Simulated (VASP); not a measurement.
# How thick must a slab of Pb(111) be?, part 6 of 7

How many layers does a slab of Pb(111) need before surface energy, work function and relaxation settle?

VASP 6.6.1; PBE; plane waves and PAW (Pb).

So far. Step 16 (Surface relaxation, layers 10): The run ended after 18 ionic steps, 0.034 eV below its first step, once the forces on the free atoms met EDIFFG = -0.01. Step 17 (The vacuum level, layers 10): The vacuum level lies 3.83 eV above the Fermi level at the upper face; both faces agree, as the slab has next to no dipole.

### Step 18. Surface relaxation, layers 11

System of this step: Pb(111). The cell holds 11 atoms: 11 Pb. Cell: a = 3.557 Å, b = 3.557 Å, c = 44.040 Å, α = 90.0°, β = 90.0°, γ = 60.0°. It derives from Pb. 11 layers of fcc Pb, cut at this functional's lattice. Vacuum lies along c.

INCAR

```
SYSTEM = Pb
PREC = Normal
ENCUT = 320
EDIFF = 1E-06
NELM = 120
ISMEAR = 1
SIGMA = 0.15
LREAL = .FALSE.
ALGO = Fast
GGA = PE
NBANDS = 33
LORBIT = 11
LWAVE = .FALSE.
LCHARG = .FALSE.
KPAR = 4
IBRION = 2
NSW = 50
ISIF = 2
EDIFFG = -0.01
POTIM = 0.4
MAXMIX = 40
```

POSCAR

```
Pb
1.0
    3.5566619275      0.0000000000      0.0000000000
    1.7783309637      3.0801595819      0.0000000000
    0.0000000000      0.0000000000     44.0400230329
Pb
11
Direct
    0.6666666700      0.6666666700      0.1702996400
    0.0000000000      0.0000000000      0.2362397100
    0.3333333300      0.3333333300      0.3021797800
    0.6666666700      0.6666666700      0.3681198600
    0.0000000000      0.0000000000      0.4340599300
    0.3333333300      0.3333333300      0.5000000000
    0.6666666700      0.6666666700      0.5659400700
    0.0000000000      0.0000000000      0.6318801400
    0.3333333300      0.3333333300      0.6978202200
    0.6666666700      0.6666666700      0.7637602900
    0.0000000000      0.0000000000      0.8297003600
```

KPOINTS

```
Automatic mesh
0
Gamma
12 12 1
0 0 0
```

The projector-augmented-wave data sets are Pb (PBE family, release 64).

The run is started by

```
$ mpirun -np 4 vasp_std
```

Output:

```text
[banner, memory and clock lines left out]
running    4 mpi-ranks, on    1 nodes
[...]
LDA part: xc-table for (Slater+PW92), standard interpolation
 POSCAR, INCAR and KPOINTS ok, starting setup
[...]
entering main loop
       N       E                     dE             d eps       ncg     rms          rms(c)
DAV:   1     0.182698871548E+03    0.18270E+03   -0.10147E+04  1254   0.669E+02
DAV:   2    -0.160120250871E+02   -0.19871E+03   -0.18785E+03  1721   0.125E+02
DAV:   3    -0.378952472987E+02   -0.21883E+02   -0.21404E+02  1530   0.471E+01
DAV:   4    -0.390066495880E+02   -0.11114E+01   -0.10921E+01  1908   0.106E+01
[...]
RMM:  30    -0.388541512562E+02   -0.38684E-05   -0.18595E-06   895   0.316E-03    0.480E-03
RMM:  31    -0.388541523750E+02   -0.11188E-05   -0.39763E-07   804   0.179E-03    0.356E-03
RMM:  32    -0.388541529523E+02   -0.57723E-06   -0.20555E-07   598   0.118E-03
 [... a notice as in an earlier step ...]

   1 F= -.38854153E+02 E0= -.38850299E+02  d E =-.388542E+02
[... from here on, the cycles between the ionic steps are left out ...]
   2 F= -.38861149E+02 E0= -.38857049E+02  d E =-.699614E-02
   3 F= -.38876883E+02 E0= -.38872092E+02  d E =-.227302E-01
   4 F= -.38882570E+02 E0= -.38876902E+02  d E =-.284167E-01
   5 F= -.38884720E+02 E0= -.38879253E+02  d E =-.305666E-01
   6 F= -.38884725E+02 E0= -.38879239E+02  d E =-.305716E-01
   7 F= -.38885559E+02 E0= -.38880111E+02  d E =-.834809E-03
   8 F= -.38886937E+02 E0= -.38881616E+02  d E =-.221223E-02
   9 F= -.38887027E+02 E0= -.38881754E+02  d E =-.230278E-02
  10 F= -.38887325E+02 E0= -.38882061E+02  d E =-.297539E-03
  11 F= -.38887572E+02 E0= -.38882326E+02  d E =-.544461E-03
  12 F= -.38887616E+02 E0= -.38882416E+02  d E =-.588684E-03
  13 F= -.38887676E+02 E0= -.38882453E+02  d E =-.648368E-03
[...]
reached required accuracy - stopping structural energy minimisation
```

Run time: 1.9 min. Hardware: 4 MPI ranks of Intel Xeon 6975P-C (Granite Rapids), shared host; peak memory 1.2 GiB.

OUTCAR, selected parts (step 18):

```text
  Total       -0.6952439     -0.6952439      0.0938793      0.0000000      0.0000000      0.0000000
  in kB       -2.3087899     -2.3087899      0.3117578      0.0000000      0.0000000      0.0000000
  external PRESSURE =      -1.4352740 kB  Pullay stress =       0.0000000 kB

 POSITION                                       TOTAL-FORCE (eV/Angst)
 -----------------------------------------------------------------------------------
      3.55666      2.05344      7.58270        -0.000000     -0.000000      0.007593
      0.00000      0.00000     10.34297         0.000000     -0.000000     -0.009909
      1.77833      1.02672     13.27384         0.000000     -0.000000      0.004109
      3.55666      2.05344     16.19951        -0.000000      0.000000     -0.008612
      0.00000      0.00000     19.11564        -0.000000     -0.000000     -0.006239
      1.77833      1.02672     22.02001         0.000000     -0.000000     -0.000000
      3.55666      2.05344     24.92439         0.000000     -0.000000      0.006239
      0.00000      0.00000     27.84051         0.000000     -0.000000      0.008612
      1.77833      1.02672     30.76619         0.000000     -0.000000     -0.004109
      3.55666      2.05344     33.69705        -0.000000     -0.000000      0.009909
      0.00000      0.00000     36.45732         0.000000      0.000000     -0.007593
 -----------------------------------------------------------------------------------
    total drift:                               -0.000002     -0.000001      0.000018

  FREE ENERGIE OF THE ION-ELECTRON SYSTEM (eV)
  ---------------------------------------------------
  free  energy   TOTEN  =       -38.8876757121 eV

  energy  without entropy=      -38.8720061546  energy(sigma->0) =      -38.88245253

[... 1 part as in an earlier step ...]

[... 3 further parts left out ...]
[key lines of the parts left out:]
E-fermi :   2.2940
```

The run ended after 13 ionic steps, 0.034 eV below its first step, once the forces on the free atoms met EDIFFG = -0.01.

The program warns that the highest band is occupied in this run, so too few bands may distort its numbers.

(Continued.)

[Lines on the potential files, build, host, timing and source positions are cut from VASP's logs without a mark.]

[Logs are printed without paths, hosts, clocks, repeated set-up lines and the standing remarks that a program may print on its own settings, such as how far it seeks lower states.]

[Hosts, paths, dates, database ids (printed as entryN), source tags and the programs' standing remarks are cut or masked in the printed files.]

[Runs that stopped without an error message from VASP are left out.]

[In band tables of VASP the shares of atoms and orbitals are scaled to a sum of 1 inside the atoms' spheres.]
